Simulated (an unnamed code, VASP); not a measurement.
# BN in two plane-wave programs, part 3 of 3

Wanted: the spread between two codes on one cell, functional and k mesh. The cell is taken from a series of runs on this material, whose earlier steps may have relaxed, scaled, displaced or heated it; both programs get it as it stands.

VASP 6.6.1 and the unnamed code.

So far: The structure; the unnamed code: zone-centre phonons, PBE with D3(BJ); VASP: zone-centre phonons, PBE with D3(BJ).

## (3) VASP: zone-centre phonons, PBE with D3(BJ) (continued)

Level of this step: PBE with D3(BJ); plane waves and PAW (B, N) (VASP).

Some long numbers in the logs are rounded to 6 decimals here.

From OUTCAR (step 3):

```text
ion  position               nearest neighbor table
   1  0.333  0.667  0.183-   5 1.45   5 1.45   5 1.45
   2  0.667  0.333  0.259-   6 1.45   6 1.45   6 1.45
   3  0.333  0.667  0.335-   7 1.45   7 1.45   7 1.45
   4  0.667  0.333  0.411-   8 1.45   8 1.45   8 1.45
   5  0.667  0.333  0.183-   1 1.45   1 1.45   1 1.45
   6  0.333  0.667  0.259-   2 1.45   2 1.45   2 1.45
   7  0.667  0.333  0.335-   3 1.45   3 1.45   3 1.45
   8  0.333  0.667  0.411-   4 1.45   4 1.45   4 1.45

  LATTYP: Found a hexagonal cell.
 ALAT       =     2.5064753572
 C/A-ratio  =    17.4667460082

 Subroutine GETGRP returns: Found 12 space group operations
 (whereof  6 operations were pure point group operations)

The static configuration has the point symmetry C_3v.
 The point group associated with its full space group is D_3d.

 Found     19 irreducible k-points:

   k-points           NKPTS =     19   k-points in BZ     NKDIM =     19   number of bands    NBANDS=     24

   dimension x,y,z NGX =    20 NGY =   20 NGZ =  350
   dimension x,y,z NGXF=    40 NGYF=   40 NGZF=  700

   ENCUT  =  600.0 eV  44.10 Ry    6.64 a.u.   5.01  5.01 87.44*2*pi/ulx,y,z

   NELECT =      32.0000    total number of electrons

 k-points in reciprocal lattice and weights: Automatic mesh
   0.00000000  0.00000000  0.00000000       0.007
   0.08333333  0.00000000  0.00000000       0.042
   0.16666667  0.00000000  0.00000000       0.042
   0.25000000  0.00000000  0.00000000       0.042
   0.33333333  0.00000000  0.00000000       0.042
   0.41666667  0.00000000  0.00000000       0.042
   0.50000000  0.00000000  0.00000000       0.021
   0.08333333  0.08333333  0.00000000       0.042
   0.16666667  0.08333333  0.00000000       0.083
[...]
0.33333333  0.25000000  0.00000000       0.083
   0.33333333  0.33333333  0.00000000       0.014

 Edisp (eV)   -0.98263

 dipolmoment           0.000000      0.000000     -0.004157 electrons x Angstroem

 average (electrostatic) potential at core
       1 -34.5781       2 -34.6735       3 -34.7420       4 -34.7160       5 -70.4877
       6 -70.5690       7 -70.6383       8 -70.6260

 E-fermi :  -1.2114

 k-point     1 :       0.0000    0.0000    0.0000
  band No.  band energies     occupation
    ...
     12      -4.7701      2.00000
     13      -4.7226      2.00000
     14      -4.7226      2.00000
     15      -4.6343      2.00000
     16      -4.6343      2.00000
     17       1.4993      0.00000
     18       1.7108      0.00000
     19       2.4459      0.00000
     20       2.6063      0.00000
     21       2.6564      0.00000
    ...

 k-point     2 :       0.0833    0.0000    0.0000
  band No.  band energies     occupation
    ...
     12      -5.1928      2.00000
     13      -5.0567      2.00000
     14      -5.0274      2.00000
     15      -4.9806      2.00000
     16      -4.8920      2.00000
     17       1.7314      0.00000
     18       1.9355      0.00000
     19       2.6686      0.00000
     20       2.8286      0.00000
     21       2.8784      0.00000
    ...

 k-point     3 :       0.1667    0.0000    0.0000
  band No.  band energies     occupation
    ...
     12      -6.5953      2.00000
     13      -5.6866      2.00000
     14      -5.6539      2.00000
     15      -5.6085      2.00000
     16      -5.5192      2.00000
     17       2.3859      0.00000
     18       2.5802      0.00000
     19       3.3233      0.00000
     20       3.4487      0.00000
     21       3.5408      0.00000
    ...

  FREE ENERGIE OF THE ION-ELECTRON SYSTEM (eV)
  ---------------------------------------------------
  free  energy   TOTEN  =       -71.3278772326 eV

  energy  without entropy=      -71.3278772326  energy(sigma->0) =      -71.32787723

 Eigenvectors and eigenvalues of the dynamical matrix
 ----------------------------------------------------

   1 f  =   40.565983 THz   254.883588 2PiTHz 1353.135540 cm-1   167.767350 meV
             X         Y         Z           dx          dy          dz
     -0.000000  1.447114  8.004026    -0.000003    0.530580   -0.000000
      1.253238  0.723557 11.336916    -0.000000    0.024853    0.000000
     -0.000000  1.447114 14.653084     0.000000   -0.024853    0.000000
      1.253238  0.723557 17.985974     0.000003   -0.530580    0.000000
      1.253238  0.723557  8.002394     0.000002   -0.466256   -0.000000
     -0.000000  1.447114 11.336824     0.000000   -0.021733    0.000000
      1.253238  0.723557 14.653176    -0.000000    0.021733    0.000000
     -0.000000  1.447114 17.987606    -0.000002    0.466256   -0.000000

   2 f  =   40.565983 THz   254.883588 2PiTHz 1353.135540 cm-1   167.767350 meV
             X         Y         Z           dx          dy          dz
     -0.000000  1.447114  8.004026    -0.530580   -0.000003    0.000000
      1.253238  0.723557 11.336916    -0.024853   -0.000000   -0.000000
     -0.000000  1.447114 14.653084     0.024853    0.000000   -0.000000
      1.253238  0.723557 17.985974     0.530580    0.000003   -0.000000
      1.253238  0.723557  8.002394     0.466256    0.000002    0.000000
     -0.000000  1.447114 11.336824     0.021733    0.000000    0.000000
      1.253238  0.723557 14.653176    -0.021733   -0.000000    0.000000
     -0.000000  1.447114 17.987606    -0.466256   -0.000002   -0.000000

   3 f  =   40.565881 THz   254.882950 2PiTHz 1353.132150 cm-1   167.766929 meV
             X         Y         Z           dx          dy          dz
     -0.000000  1.447114  8.004026    -0.000001    0.530675    0.000000
      1.253238  0.723557 11.336916    -0.000000    0.022581   -0.000000
     -0.000000  1.447114 14.653084    -0.000000    0.022581   -0.000000
      1.253238  0.723557 17.985974    -0.000001    0.530675   -0.000000
      1.253238  0.723557  8.002394     0.000001   -0.466353    0.000000
     -0.000000  1.447114 11.336824     0.000000   -0.019741   -0.000000
      1.253238  0.723557 14.653176     0.000000   -0.019741   -0.000000
     -0.000000  1.447114 17.987606     0.000001   -0.466353    0.000000

   4 f  =   40.565881 THz   254.882950 2PiTHz 1353.132150 cm-1   167.766929 meV
             X         Y         Z           dx          dy          dz
     -0.000000  1.447114  8.004026    -0.530675   -0.000001    0.000000
      1.253238  0.723557 11.336916    -0.022581   -0.000000    0.000000
     -0.000000  1.447114 14.653084    -0.022581   -0.000000    0.000000
      1.253238  0.723557 17.985974    -0.530675   -0.000001   -0.000000
      1.253238  0.723557  8.002394     0.466353    0.000001   -0.000000
     -0.000000  1.447114 11.336824     0.019741    0.000000   -0.000000
      1.253238  0.723557 14.653176     0.019741    0.000000   -0.000000
     -0.000000  1.447114 17.987606     0.466353    0.000001   -0.000000

   5 f  =   40.552905 THz   254.801415 2PiTHz 1352.699297 cm-1   167.713262 meV
             X         Y         Z           dx          dy          dz
     -0.000000  1.447114  8.004026     0.000000    0.022475   -0.000000
      1.253238  0.723557 11.336916    -0.000003   -0.530653   -0.000000
     -0.000000  1.447114 14.653084    -0.000003   -0.530653   -0.000000
      1.253238  0.723557 17.985974     0.000000    0.022475    0.000000
      1.253238  0.723557  8.002394    -0.000000   -0.019861    0.000000
     -0.000000  1.447114 11.336824     0.000002    0.466377   -0.000000
      1.253238  0.723557 14.653176     0.000002    0.466377   -0.000000
     -0.000000  1.447114 17.987606    -0.000000   -0.019861   -0.000000

   6 f  =   40.552905 THz   254.801415 2PiTHz 1352.699297 cm-1   167.713262 meV
             X         Y         Z           dx          dy          dz
     -0.000000  1.447114  8.004026     0.022475   -0.000000    0.000000
      1.253238  0.723557 11.336916    -0.530653    0.000003    0.000000
     -0.000000  1.447114 14.653084    -0.530653    0.000003   -0.000000
      1.253238  0.723557 17.985974     0.022475   -0.000000   -0.000000
      1.253238  0.723557  8.002394    -0.019861    0.000000    0.000000
     -0.000000  1.447114 11.336824     0.466377   -0.000002    0.000000
      1.253238  0.723557 14.653176     0.466377   -0.000002    0.000000
     -0.000000  1.447114 17.987606    -0.019861    0.000000   -0.000000

   7 f  =   40.552378 THz   254.798108 2PiTHz 1352.681740 cm-1   167.711086 meV
             X         Y         Z           dx          dy          dz
     -0.000000  1.447114  8.004026    -0.000000   -0.024740    0.000000
      1.253238  0.723557 11.336916     0.000002    0.530420    0.000000
     -0.000000  1.447114 14.653084    -0.000002   -0.530420    0.000000
      1.253238  0.723557 17.985974     0.000000    0.024740   -0.000000
      1.253238  0.723557  8.002394     0.000000    0.021862   -0.000000
     -0.000000  1.447114 11.336824    -0.000002   -0.466438   -0.000000
      1.253238  0.723557 14.653176     0.000002    0.466438   -0.000000
     -0.000000  1.447114 17.987606    -0.000000   -0.021862   -0.000000

   8 f  =   40.552378 THz   254.798108 2PiTHz 1352.681740 cm-1   167.711086 meV
             X         Y         Z           dx          dy          dz
     -0.000000  1.447114  8.004026    -0.024740    0.000000   -0.000000
      1.253238  0.723557 11.336916     0.530420   -0.000002    0.000000
     -0.000000  1.447114 14.653084    -0.530420    0.000002   -0.000000
      1.253238  0.723557 17.985974     0.024740   -0.000000    0.000000
      1.253238  0.723557  8.002394     0.021862   -0.000000   -0.000000
     -0.000000  1.447114 11.336824    -0.466438    0.000002    0.000000
      1.253238  0.723557 14.653176     0.466438   -0.000002    0.000000
     -0.000000  1.447114 17.987606    -0.021862    0.000000    0.000000

   9 f  =   24.102792 THz   151.442308 2PiTHz  803.982596 cm-1    99.681093 meV
             X         Y         Z           dx          dy          dz
     -0.000000  1.447114  8.004026    -0.000000    0.000000   -0.306137
      1.253238  0.723557 11.336916    -0.000000   -0.000000   -0.434012
     -0.000000  1.447114 14.653084     0.000000    0.000000   -0.434012
      1.253238  0.723557 17.985974    -0.000000   -0.000000   -0.306137
      1.253238  0.723557  8.002394    -0.000000    0.000000    0.268800
     -0.000000  1.447114 11.336824    -0.000000   -0.000000    0.381654
      1.253238  0.723557 14.653176    -0.000000    0.000000    0.381654
     -0.000000  1.447114 17.987606    -0.000000   -0.000000    0.268800

  10 f  =   24.048764 THz   151.102842 2PiTHz  802.180429 cm-1    99.457653 meV
             X         Y         Z           dx          dy          dz
     -0.000000  1.447114  8.004026    -0.000000   -0.000000    0.469531
      1.253238  0.723557 11.336916    -0.000000    0.000000    0.247449
     -0.000000  1.447114 14.653084     0.000000   -0.000000   -0.247449
      1.253238  0.723557 17.985974    -0.000000   -0.000000   -0.469531
      1.253238  0.723557  8.002394    -0.000000   -0.000000   -0.413207
     -0.000000  1.447114 11.336824    -0.000000    0.000000   -0.218105
      1.253238  0.723557 14.653176     0.000000   -0.000000    0.218105
     -0.000000  1.447114 17.987606    -0.000000   -0.000000    0.413207

  11 f  =   23.976546 THz   150.649083 2PiTHz  799.771494 cm-1    99.158983 meV
             X         Y         Z           dx          dy          dz
     -0.000000  1.447114  8.004026    -0.000000   -0.000000    0.433320
      1.253238  0.723557 11.336916    -0.000000    0.000000   -0.305242
     -0.000000  1.447114 14.653084     0.000000   -0.000000   -0.305242
      1.253238  0.723557 17.985974    -0.000000    0.000000    0.433320
    [... 144 further lines ...]
     -0.000000  1.447114 11.336824     0.370251   -0.022735   -0.000000
      1.253238  0.723557 14.653176     0.370251   -0.022735   -0.000000
     -0.000000  1.447114 17.987606     0.379503   -0.023303   -0.000000

 ELASTIC MODULI CONTR FROM IONIC RELAXATION (kBar)
 Direction    XX          YY          ZZ          XY          YZ          ZX
 --------------------------------------------------------------------------------
 XX        -103.2118    102.6687      4.1123     -0.0000     -1.1202      0.0000
 YY         102.6687   -103.2118      4.1123      0.0000      1.1202     -0.0000
 ZZ           4.1123      4.1123    -62.5450      0.0000      0.0000      0.0000
 XY           0.0000     -0.0000      0.0000   -102.9402     -0.0000     -1.1202
 YZ          -1.1202      1.1202      0.0000     -0.0000    -16.5524     -0.0000
 ZX           0.0000     -0.0000      0.0000     -1.1202     -0.0000    -16.5524
 --------------------------------------------------------------------------------

 vacuum level on the upper side and lower side of the slab         2.402         2.540

 total charge
# of ion       s       p       d       tot
------------------------------------------
    1        0.743   1.423   0.000   2.166
    2        0.743   1.422   0.000   2.165
    3        0.743   1.422   0.000   2.165
    4        0.743   1.423   0.000   2.166
    5        1.222   2.785   0.000   4.007
    6        1.223   2.786   0.000   4.008
    7        1.223   2.786   0.000   4.008
    8        1.222   2.785   0.000   4.007
--------------------------------------------------
tot          7.863  16.832   0.000  24.695

[... 3 further parts left out ...]
```

CONTCAR:

```
BN
   1.00000000000000
     2.5064753571999998    0.0000000000000000    0.0000000000000000
    -1.2532376785999999    2.1706713333000001    0.0000000000000000
     0.0000000000000000    0.0000000000000000   43.7799684399999975
  B               N
     4     4
Direct
     0.3333333332999970    0.6666666667000030    0.1828239334000017
     0.6666666667000030    0.3333333332999970    0.2589521259000023
     0.3333333332999970    0.6666666667000030    0.3346983706000017
     0.6666666667000030    0.3333333332999970    0.4108265631000023
     0.6666666667000030    0.3333333332999970    0.1827866540999992
     0.3333333332999970    0.6666666667000029    0.2586073963510929
     0.6666666667000030    0.3333333332999970    0.3347004776999967
     0.3333333332999970    0.6666666667000030    0.4108638423999977
```

The last energy, forces, stress and levels in OUTCAR belong to the last displaced cell, not to the cell of POSCAR.

Levels, forces or a CONTCAR printed for this step are those of its last displaced cell, not of the structure at rest.

## (4) Side by side

Known differences besides the potentials themselves: fixed occupations in the unnamed code, narrow Gaussian smearing in VASP; the unnamed code cuts the interaction across the vacuum, VASP repeats the sheet with a dipole correction (LDIPOL); the cutoff is 420 eV in the unnamed code and 600 eV in VASP; the unnamed code takes the dispersion share of the force constants at frozen C6 weights, VASP differentiates the full forces; VASP uses finite displacements, the unnamed code perturbation theory. Total energies have different zeros and are not compared.

Compared:

| quantity | unnamed code | VASP | difference |
| --- | --- | --- | --- |
| optical mode 1 to 2 (cm⁻¹) | 17.1 | 13.4 | +3.7 |
| optical mode 3 to 4 (cm⁻¹) | 31.1 | 29.6 | +1.5 |
| optical mode 5 to 6 (cm⁻¹) | 41.5 | 40.6 | +0.9 |
| optical mode 7 (cm⁻¹) | 43.0 | 43.7 | -0.7 |
| optical mode 8 (cm⁻¹) | 79.3 | 79.8 | -0.64 % |
| optical mode 9 (cm⁻¹) | 106.1 | 106.4 | -0.31 % |
| optical mode 10 (cm⁻¹) | 796.7 | 797.5 | -0.10 % |
| optical mode 11 (cm⁻¹) | 799.0 | 799.8 | -0.10 % |
| optical mode 12 (cm⁻¹) | 801.4 | 802.2 | -0.10 % |
| optical mode 13 (cm⁻¹) | 803.2 | 804.0 | -0.09 % |
| optical mode 14 to 17 (cm⁻¹) | 1353.0 | 1352.7 | +0.02 % |
| optical mode 18 to 21 (cm⁻¹) | 1353.5 | 1353.1 | +0.02 % |

Modes are paired by rising frequency, not by their patterns, so a pair may set unlike modes beside each other; they are those without the splitting of longitudinal modes. Where the cell holds vacuum, a pressure given here is an average over it and none of the material.

## (5) Summary of results

| Property | Result |
| --- | --- |
| r.m.s. difference of the optical zone-centre modes, each program's sorted by frequency (zone-centre phonons, PBE with D3(BJ)) | 1.4 cm⁻¹ |
| difference in optical mode 8 (zone-centre phonons, PBE with D3(BJ)) | -0.6 % |

The r.m.s. difference of the optical zone-centre modes, each program's sorted by frequency is 1.4 cm⁻¹ (zone-centre phonons, PBE with D3(BJ)). Among the rows given in per cent, the largest difference of the zone-centre phonons, PBE with D3(BJ) pair is in optical mode 8, -0.6 %. Such differences can come from data sets, numerical settings and the points named under the comparisons, not from the functional's error against experiment.

What the underlying runs cost (PBE+D3(BJ), BN, 8 atoms, k-mesh 12×12×1), on shared hosts:

| program | run | cutoff | hardware | wall time |
| --- | --- | --- | --- | --- |
| VASP | finite displacements | 600 eV | 2 MPI ranks of AMD EPYC 9R45 (Zen 5) | not given |
| unnamed code | DFPT phonons | 420 eV | 8 threads of Arm Neoverse V1 | 62 s |

[Lines on the potential files, build, host, timing and source positions are cut from VASP's logs without a mark.]

[Logs are printed without paths, hosts, clocks, repeated set-up lines and the standing remarks that a program may print on its own settings, such as how far it seeks lower states.]

[Hosts, paths, dates, database ids (printed as entryN), source tags and the programs' standing remarks are cut or masked in the printed files.]

[VASP runs that did not converge can be left out without a line of their own.]
